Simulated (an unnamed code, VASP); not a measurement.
# CsPbF3: VASP beside the unnamed code

Wanted: the spread between two codes on one cell, functional and k mesh. The cell is taken from a series of runs on this material, whose earlier steps may have relaxed, scaled, displaced or heated it; both programs get it as it stands.

Calculated with the unnamed code; plane waves, with VASP 6.6.1 beside it; PBEsol.

## (1) The starting structure

It takes space group Pm-3m (No. 221, cubic). Conventional cell: a = 4.775 Å, b = 4.775 Å, c = 4.775 Å, α = 90.00°, β = 90.00°, γ = 90.00°. Nearest to Cs lie 12 F at 3.38 Å. Pb has 6 F at 2.39 Å nearest. Nearest to F lie 2 Pb at 2.39 Å and 4 Cs at 3.38 Å. Farther neighbours and most contacts between anions are not listed.

## (2) the unnamed code: G0W0 gap, PBEsol

The unnamed code runs on its default PAW (the set named soft_2) files.

Quasiparticle shifts depend on high empty states and on the cores, so they are the hardest test of two PAW sets.

Contents of input.yaml:

```yaml
crystal:
  lattice:
    - [4.7748, 0.0, 0.0]
    - [0.0, 4.7748, 0.0]
    - [0.0, 0.0, 4.7748]
  atoms:
    - { symbol: Cs, position: [0.5, 0.5, 0.5] }
    - { symbol: Pb, position: [0.0, 0.0, 0.0] }
    - { symbol: F, position: [0.5, 0.0, 0.0] }
    - { symbol: F, position: [0.0, 0.5, 0.0] }
    - { symbol: F, position: [0.0, 0.0, 0.5] }
kpoints:
  mp_grid: { grid: [2, 2, 2] }
hamiltonian:
  xc: pbesol
scf:
  occupations: { method: fixed }
gw:
  n_empty_bands: 72
  ecut_chi: 114.29
  qp_bands: [v2, c2]
  qp_kpoints: [[0.5, 0.5, 0.5], [0.0, 0.0, 0.0]]
  screening: { model: contour_deformation }
```

The run is started by

```console
$ dft run input.yaml --threads 4 --pin off --max-ram 5529MiB --backend cpu --events-out ev --progress --plain --runs-dir out
```

Numbers of over 12 decimals in the logs are rounded to 6 here.

The program printed:

```text
Engine: dft, aarch64-unknown-linux-gnu
Pseudopotentials: kind: paw
Pseudopotential: Cs, paw, valence charge 9, recommended cutoff 420 eV (normal), Cs.paw
Pseudopotential: Pb, paw, valence charge 14, recommended cutoff 420 eV (normal), Pb.paw
Pseudopotential: F, paw, valence charge 7, recommended cutoff 420 eV (normal), F.paw
Functional definition: PBEsol
  exchange = pbesol_x
  correlation = pbesol_c
Crystal: 5 atoms, lattice volume = 108.859 Å³
Basis set: ecut = 420 eV, 2103 PW (Γ)
Bands: 27, of which v1, the nominal top of the filled ones, is band 22 counted from 1 (21 counted from 0)
Symmetry: 48 space group operations
Space group: Pm-3m (ITA 221), of the structure as read, at distance tolerance 4.8e-5 Å
k-points: 4 of 8
Non-local potential: Cs, projectors of the file, l = 0: 3, l = 1: 2, l = 2: 2, l = 3: 2
Non-local potential: Pb, projectors of the file, l = 0: 2, l = 1: 2, l = 2: 2, l = 3: 2
Non-local potential: F, projectors of the file, l = 0: 2, l = 1: 2, l = 2: 1
PAW form: soft (Blöchl's): semilocal exchange-correlation on the pseudo side does not see the compensation charge
PAW frozen core: Cs, regenerated for the run's functional, and the local potential with it (the file was generated under x = pbe(κ = 0.804, μ = 0.219515), c = pbe(β = 0.066725))
PAW frozen core: Pb, regenerated for the run's functional, and the local potential with it (the file was generated under x = pbe(κ = 0.804, μ = 0.219515), c = pbe(β = 0.066725))
PAW frozen core: F, regenerated for the run's functional, and the local potential with it (the file was generated under x = pbe(κ = 0.804, μ = 0.219515), c = pbe(β = 0.066725))
PAW one-centre angular grid: Cs, 194 points (default); XC on 64 Gauss nodes
PAW one-centre angular grid: Pb, 590 points (default); XC on 64 Gauss nodes
PAW one-centre angular grid: F, 110 points (default); XC on 64 Gauss nodes
Initial density: superposition of atomic densities (neutral atoms: chi_scale 0, normalization atom), corrected by the library's trained network
Initial wavefunctions: pseudopotential atomic-orbital guess
Functional: x = pbesol(κ = 0.804, μ = 0.123457), c = pbesol(β = 0.046)
SCF iter   1: F=—  HF=-19745.704215 eV  |F-HF|=—  |Δ(HF+E_count)|=         —  Δρ=8.01e-3  dr2=3.08e-2  ethr=1.77e-3  ⟨swp⟩=4.8  Hψ=401  notcnv=0  defer=9
preconditioner: auto → Resta (q_TF=auto, 2.346 Å⁻¹)  ε∞=3.3  [insulator: Δε(μ)=2.353 eV  Ē_g=15.644 eV  n_scr=26 (ndim 8)  ℏωp=23.6 eV  f_vac=0.074  ε∞_Penn≈3.3]
SCF iter   2: F=—  HF=-19745.697981 eV  |F-HF|=—  |Δ(HF+E_count)|=   6.23e-3  Δρ=2.58e-3  dr2=2.82e-3  ethr=7.00e-5  ⟨swp⟩=2.0  Hψ=238  notcnv=0  defer=10
SCF iter   3: F=—  HF=-19745.697470 eV  |F-HF|=—  |Δ(HF+E_count)|=   5.12e-4  Δρ=1.28e-3  dr2=6.94e-4  ethr=6.42e-6  ⟨swp⟩=2.0  Hψ=149  notcnv=0  defer=10
SCF iter   4: F=—  HF=-19745.697373 eV  |F-HF|=—  |Δ(HF+E_count)|=   9.66e-5  Δρ=4.70e-4  dr2=1.16e-4  ethr=1.58e-6  ⟨swp⟩=3.0  Hψ=185  notcnv=0  defer=10
SCF iter   5: F=—  HF=-19745.697369 eV  |F-HF|=—  |Δ(HF+E_count)|=   4.30e-6  Δρ=9.71e-5  dr2=6.52e-6  ethr=2.64e-7  ⟨swp⟩=2.5  Hψ=168  notcnv=0  defer=9
SCF iter   6: F=-19745.697369 eV  HF=-19745.697369 eV  |F-HF|=5.36e-8  |Δ(HF+E_count)|=   5.78e-7  Δρ=9.47e-6  dr2=7.88e-8  ethr=2.27e-10  ⟨swp⟩=10.5  Hψ=651  notcnv=0
SCF 1 converged in 6 iterations: F = -19745.697369 eV  dr2 = 7.88e-8
  greatest PAW one-centre occupation: 0.986 electrons in one spin orbital (limit 2), on the Pb atom at site 1 (counted from 0), in its partial waves of l = 2
NSCF: frozen V_eff on 4 k-points
G₀W₀ screening: q 1/4
[... further progress lines ...]
SCF converged after 6 iterations
Free energy (F): -19745.697369 eV
Harris-Foulkes:  -19745.697369 eV  (|F-HF|=5.36e-8)
Internal energy: -19745.697369 eV  (E = F + TS)
E sigma→0 (E₀):  -19745.697369 eV
Fermi energy:    6.012846 eV
--- Per-component energies (eV) ---
  E_band       = -210.482911
  E_kinetic    = 1048.526902
  E_local      = -3568.839913  (includes V_loc(G=0)·N_el)
  E_nonlocal   = 605.560625
  E_hartree    = 1408.368689
  E_xc         = -630.007380
  E_vxc        = -565.761103  (∫ρ·V_xc dr)
  E_paw        = -15815.598743  (= ΣΔE_a)
  E_vpaw       = -546.722960  (= ΣTr[D̂ρ^β])
  E_aug_tail   = 0.006155  (compensation charges beyond the density's cutoff)
  E_ewald      = -2794.047310
  E_core_change = 0.333605  (= ΣΔE_core)
  E_smearing   = -0.000000  (= −TS)
  E_closure    = -0.000000  (closes the sum)
  Σ components = -19745.697369   (vs F -19745.697369, Δ=0.00e0)
--- Band table (eV) ---
  k-point 0: bands = [... 18 lower, 2.1059, 2.2536, 2.2536, 2.2536, 10.2652, 10.3921, 10.3921, 12.2309, ... 1 higher]
  k-point 1: bands = [... 18 lower, 2.0693, 2.1598, 2.1598, 3.9122, 8.9443, 11.0782, 11.1734, 11.1734, ... 1 higher]
  k-point 2: bands = [... 18 lower, 2.0909, 2.1645, 2.4106, 5.0350, 9.5486, 9.5486, 11.3983, 11.5349, ... 1 higher]
  k-point 3: bands = [... 18 lower, 2.4185, 2.4185, 2.4185, 6.0128, 8.4395, 8.4395, 8.4395, 13.9873, ... 1 higher]
--- G₀W₀: contour deformation, 6 samples at zero and on the imaginary axis and 1 off it, 8 q-points, 72 empty bands' worth ---
  eigenvalues of the whole cell's RPA ε∞ on this k-mesh (on a slab, of 1 + 4πα/V) = 4.6920, 4.6920, 4.6920; static W/v taken at q = 0 is 0.213130
  bands read: the sum over 94 bands ends inside a degenerate multiplet in 2 slots, whose members it reads at an even weight; the widest, k=3: bands 94 to 96 (counted from 1) at 1/3 each
    ik  band        ε_KS         Σx   Σc(E_QP)       V_xc       Z   E_QP_lin       E_QP  E_QP is
     0    21      2.2536   -30.4523     6.7728   -22.7154  0.6994     1.2552     1.2894  root
     0    22      2.2536   -30.4523     6.7728   -22.7154  0.6994     1.2552     1.2894  root
     0    23     10.2652    -4.7885    -3.6604    -9.2973  0.8104    11.1351    11.1137  root
     0    24     10.3921    -4.0943    -3.5000    -8.4838  0.8097    11.3055    11.2816  root
     3    21      2.4185   -30.9022     6.9065   -23.0028  0.6995     1.3897     1.4256  root
     3    22      6.0128   -28.3056     3.8623   -24.1119  0.7489     5.6787     5.6814  root
     3    23      8.4395    -7.0032    -3.3438   -11.4793  0.8035     9.6124     9.5718  root
     3    24      8.4395    -7.0032    -3.3438   -11.4793  0.8035     9.6124     9.5718  root
```

Wall time 2.1 s (4 threads of Arm Neoverse V2, shared host); peak memory 0.42 GiB.

## (3) VASP: G0W0 gap, PBEsol

The same cell, functional and mesh now go to VASP, with its own data sets.

Lines of VASP's logs that name or quote its potential files are left out.

The run reads the wave functions of an earlier VASP run, which isn't shown here.

Contents of INCAR:

```
SYSTEM = CsPbF3
PREC = Accurate
ENCUT = 520
ISMEAR = 0
SIGMA = 0.01
LREAL = .FALSE.
GGA = PS
NBANDS = 95
ALGO = EVGW0
NELMGW = 1
ENCUTGW = 114.29
NOMEGA = 64
PRECFOCK = Fast
NBANDSGW = 31
LWAVE = .FALSE.
LCHARG = .FALSE.
```

Contents of POSCAR:

```
CsPbF3
1.0
    4.7748000000      0.0000000000      0.0000000000
    0.0000000000      4.7748000000      0.0000000000
    0.0000000000      0.0000000000      4.7748000000
Cs Pb F
1 1 3
Direct
    0.5000000000      0.5000000000      0.5000000000
    0.0000000000      0.0000000000      0.0000000000
    0.5000000000      0.0000000000      0.0000000000
    0.0000000000      0.5000000000      0.0000000000
    0.0000000000      0.0000000000      0.5000000000
```

Contents of KPOINTS:

```
Automatic mesh
0
Gamma
2 2 2
0 0 0
```

The projector-augmented-wave data sets are Cs_sv_GW, Pb_d_GW and F_GW (PBE family, release 64).

The run is started by

```console
$ export OMP_NUM_THREADS=3
$ mpirun -np 1 vasp_std
```

The program printed:

```text
[banner, memory and clock lines left out]
running    1 mpi-ranks, on    1 nodes
 distrk:  each k-point on    1 cores,    1 groups
 distr:  one band on    1 cores,    1 groups
 Offloading initialized ...    1 GPUs detected
 POSCAR found type information on POSCAR CsPbF
 POSCAR found :  3 types and       5 ions
|                                                                             |
|               ----> ADVICE to this user running VASP <----                  |
|                                                                             |
|     You enforced a specific xc type in the INCAR file but a different       |
|     [... a line on the potential file left out ...]
|     I HOPE YOU KNOW WHAT YOU ARE DOING!                                     |
|                                                                             |

|                                                                             |
|           W    W    AA    RRRRR   N    N  II  N    N   GGGG   !!!           |
|           W    W   A  A   R    R  NN   N  II  NN   N  G    G  !!!           |
|           W    W  A    A  R    R  N N  N  II  N N  N  G       !!!           |
|           W WW W  AAAAAA  RRRRR   N  N N  II  N  N N  G  GGG   !            |
|           WW  WW  A    A  R   R   N   NN  II  N   NN  G    G                |
|           W    W  A    A  R    R  N    N  II  N    N   GGGG   !!!           |
|                                                                             |
|     The default for ENCUTGWSOFT is different in this version of VASP.       |
|     please manually set ENCUTGWSOFT =114.29 in the INCAR file.              |
|                                                                             |

 LDA part: xc-table for (Slater+PW92), standard interpolation
 found WAVECAR, reading the header
 POSCAR, INCAR and KPOINTS ok, starting setup
 FFT: planning ... GRIDC
 FFT: planning ... GRID_SOFT
 FFT: planning ... GRID
 reading WAVECAR
 the WAVECAR file was read successfully
 initial charge from wavefunction

 The Fermi energy was updated, please check that it is located mid-gap
 values below the HOMO (VB) or above the LUMO (CB) will cause erroneous energies
 E-fermi :   3.4500

 calculate exact exchange contribution
 the WAVEDER file was read successfully
|                                                                             |
|           W    W    AA    RRRRR   N    N  II  N    N   GGGG   !!!           |
|           W    W   A  A   R    R  NN   N  II  NN   N  G    G  !!!           |
|           W    W  A    A  R    R  N N  N  II  N N  N  G       !!!           |
|           W WW W  AAAAAA  RRRRR   N  N N  II  N  N N  G  GGG   !            |
|           WW  WW  A    A  R   R   N   NN  II  N   NN  G    G                |
|           W    W  A    A  R    R  N    N  II  N    N   GGGG   !!!           |
|                                                                             |
|     Automatic setting of frequency mesh for GW failed. Frequency mesh       |
|     properly not suitable for determining QP energies. Consider             |
|     increasing number of kpoints.                                           |
|                                                                             |

energies w=
    0.000    0.000    1.427    0.000    2.852    0.000    4.270    0.000
    5.681    0.000    7.081    0.000    8.469    0.000    9.843    0.000
   11.201    0.000   12.543    0.000   13.868    0.000   15.176    0.000
   16.468    0.000   17.742    0.000   19.001    0.000   20.246    0.000
   21.476    0.000   22.695    0.000   23.903    0.000   25.102    0.000
   26.294    0.000   27.481    0.000   28.664    0.000   29.847    0.000
   31.031    0.000   32.219    0.000   33.414    0.000   34.617    0.000
   35.833    0.000   37.063    0.000   38.311    0.000   39.581    0.000
   40.877    0.000   42.202    0.000   43.560    0.000   44.957    0.000
   46.398    0.000   47.889    0.000   49.436    0.000   51.046    0.000
   52.728    0.000   54.491    0.000   56.346    0.000   58.305    0.000
   60.381    0.000   62.590    0.000   64.953    0.000   67.489    0.000
   70.226    0.000   73.194    0.000   76.430    0.000   79.978    0.000
   83.894    0.000   88.244    0.000   93.111    0.000   98.602    0.000
  104.850    0.000  112.030    0.000  120.375    0.000  130.197    0.000
  141.928    0.000  156.185    0.000  173.877    0.000  196.401    0.000
 responsefunction array rank=     320
 LDA part: xc-table for (Slater+PW92), standard interpolation

 allocating  64 responsefunctions rank=   320
 shmem allocating  64 responsefunctions rank=   320
 response function shared by NCSHMEM nodes    1
 Doing            64  frequencies on each core in blocks of            64
NQ=   1    0.0000    0.0000    0.0000,
|.........|.........|.........|.........|.........|.........|.........|.........
 performed         50000 updates of chi_q(r,r)
 total number of BLAS operations         37.25 Gflops
NQ=   2    0.5000    0.0000    0.0000,
|.........|.........|.........|.........|.........|.........|.........|.........
 performed        123000 updates of chi_q(r,r)
 total number of BLAS operations         97.56 Gflops
NQ=   3    0.5000    0.5000    0.0000,
|.........|.........|.........|.........|.........|.........|.........|.........
 performed        196000 updates of chi_q(r,r)
 total number of BLAS operations        150.56 Gflops
NQ=   4    0.5000    0.5000    0.5000,
|.........|.........|.........|.........|.........|.........|.........|.........
 performed        246000 updates of chi_q(r,r)
 total number of BLAS operations        187.57 Gflops
 resolving degeneracies of screened two electron integrals

 calculate QP shifts <psi_nk| G(iteration)W_0 |psi_nk>: iteration 1
 entering main loop
```

## Going back to the frequency grid

Before these numbers are used, one warning in the log of VASP's run of step 3 needs an answer:

```text
 -----------------------------------------------------------------------------
|                                                                             |
|           W    W    AA    RRRRR   N    N  II  N    N   GGGG   !!!           |
|           W    W   A  A   R    R  NN   N  II  NN   N  G    G  !!!           |
|           W    W  A    A  R    R  N N  N  II  N N  N  G       !!!           |
|           W WW W  AAAAAA  RRRRR   N  N N  II  N  N N  G  GGG   !            |
|           WW  WW  A    A  R   R   N   NN  II  N   NN  G    G                |
|           W    W  A    A  R    R  N    N  II  N    N   GGGG   !!!           |
|                                                                             |
|     Automatic setting of frequency mesh for GW failed. Frequency mesh       |
|     properly not suitable for determining QP energies. Consider             |
|     increasing number of kpoints.                                           |
|                                                                             |
 -----------------------------------------------------------------------------
```

The input set NOMEGA = 64 and nothing else about the grid, which reaches 196 eV with a spacing of 1.36 eV near 10 eV. Its first step, 1.43 eV, is too large beside a starting gap of 2.43 eV. The warning suggests more k points, but the grid itself can be refined on the same mesh. A coarse grid also brings a wide broadening, because the default CSHIFT goes as OMEGAMAX/NOMEGA, and that shifts the quasiparticle levels.

The rerun takes more frequencies, sets the end of the grid's dense part (OMEGAMAX), and fixes CSHIFT so that grid and broadening can be tested one at a time. After a fresh ground state and empty bands, the GW step runs with these changes:

```diff
-NOMEGA = 64
+NOMEGA = 384
+MAXMEM = 1400
+OMEGAMAX = 30
+CSHIFT = 0.2
```

MAXMEM only caps each rank's memory. Started by `mpirun -np 5 vasp_std`, it gives these band edges in OUTCAR:

```text
 k-point   4 :       0.5000    0.5000    0.5000
  band No.  KS-energies  QP-energies   sigma(KS)   V_xc(KS)     V^pw_x(r,r')   Z            occupation Imag(sigma)
    ...
     23       2.2369       1.4195     -21.7743     -20.6792     -25.5050       0.7465       2.0000       0.0515
     24       4.6631       5.5158      -8.3805      -9.4529      -5.3759       0.7951       0.0000      -0.0445
```

One finer run alone wouldn't show convergence, so it is part of a series:

| run | NOMEGA | OMEGAMAX (eV) | CSHIFT (eV) | spacing near 10 eV (eV) | grid warning | gap (eV) |
| --- | --- | --- | --- | --- | --- | --- |
| first run | 64 | default | default | 1.36 | yes | 4.760 |
| the same again | 64 | default | default | 1.36 | yes | 4.760 |
| test | 192 | 30 | 0.4 | 0.30 | no | 4.127 |
| test | 192 | 30 | 0.2 | 0.30 | no | 4.089 |
| rerun | 384 | 30 | 0.2 | 0.15 | no | 4.096 |
| test | 384 | 30 | 0.1 | 0.15 | no | 4.091 |

Doubling the grid from 192 to 384 points moves the gap by 7 meV, and the warning is gone. Halving the broadening from 0.4 to 0.2 eV moves it by 39 meV, and halving it again by 5 meV. The rerun is thus converged in the frequency integration to about 0.03 eV. Differences are taken before rounding. The first run was on 1 × NVIDIA H100 80GB HBM3 (shared with other runs) with 1 MPI rank × 3 threads of AMD EPYC 7R13 (Zen 3), shared host. The new runs used another build of VASP 6.6.1, on 5 MPI ranks of AMD EPYC (Zen 3) in a virtual machine, shared host.

The quasiparticle gap on this mesh is 4.10 eV, not 4.76 eV: the first grid put it 0.66 eV (16 %) too high. Anything else that rests on VASP's first quasiparticle levels still carries the first grid's error. Convergence in the bands, the response cutoff and the k mesh is a separate matter, which this test doesn't settle.

[end of part 1 of 2]

[Lines on the potential files, build, host, timing and source positions are cut from VASP's logs without a mark.]

[Logs are printed without paths, hosts, clocks, repeated set-up lines and the standing remarks that a program may print on its own settings, such as how far it seeks lower states.]

[Hosts, paths, dates, database ids (printed as entryN), source tags and the programs' standing remarks are cut or masked in the printed files.]

[VASP runs that did not converge can be left out without a line of their own.]
